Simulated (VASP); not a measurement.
Runs of VASP 6.6.1 on MgCdO. The structure is that of space group P4/mmm (No. 123), or close to it. The cells are those of the table. 

```tsv
task	potentials or basis	cell	k mesh	cutoff (eV)	second run	gap on the mesh (eV)	pressure (GPa)
single point	VASP PAW PBE potentials, release 64 (Mg, Cd, O)	a = 3.742, b = 3.742, c = 3.779 Å, 3 atoms	6 × 6 × 4	520	-	none	(a)
single point	VASP PAW PBE potentials, release 64 (Mg, Cd, O)	a = 3.760, b = 3.760, c = 3.765 Å, 3 atoms	12 × 12 × 12	520	-	none	0.0
relaxation of cell and atoms	VASP PAW PBE potentials, release 64 (Mg, Cd, O)	relaxed from a = 3.167, b = 3.167, c = 4.448 Å, 3 atoms	6 × 6 × 4	600	-	none	0.0
single point	VASP PAW PBE potentials, release 64 (Mg, Cd, O)	a = 3.167, b = 3.167, c = 4.448 Å, 3 atoms	6 × 6 × 4	520	-	none	12.7
single point	VASP PAW PBE potentials, release 64 (Mg_sv, Cd_sv_GW, O)	a = 3.167, b = 3.167, c = 4.448 Å, 3 atoms	6 × 6 × 4	600	valence_matched	none	11.4
```

Alike in all rows: level PBE; no spin polarisation; smearing gaussian 0.1 eV.

Problem. Estimate the missing entries.

Solution. (a) 0.1.

Caveats: some runs use coarse meshes; the cutoff is under 1.25 times the usual one of these potentials, so pressure, stress and relaxed cells hold a basis-set (Pulay) error (some runs).

A k mesh can miss the band edges, and the runs leave out spin-orbit coupling on Cd.

A gap of «none» marks levels without a gap at the run's occupations.

The runs don't all hold the same shells in valence.

Follow-up:

A setting needs another look in one of the VASP runs behind these results (MgCdO, PBE, 6×6×4 mesh, Mg_sv Cd_sv_GW). ENCUT = 600 eV leaves little margin over the default cutoff (ENMAX) of the Mg_sv potential. An incomplete basis shows most in the stress, where it acts as a false pressure (Pulay stress), and so also in a relaxed cell. The usual choice for stresses is about 1.3 times the largest ENMAX.

The run was repeated with this line in the INCAR, all else as before:

```
ENCUT = 650
```

|  | first run | second run |
| --- | --- | --- |
| pressure (GPa) | 11.41 | 11.57 |

Here the values hardly move, which could only be known by checking.

Both runs used VASP 6.6.1, the later one in a build with local bug fixes that don't change this comparison. The second took 40 s on one core of an Intel Xeon Platinum 8375C, on a shared host.

The runs were launched with `mpirun -np 1 vasp_std > vasp.out`.
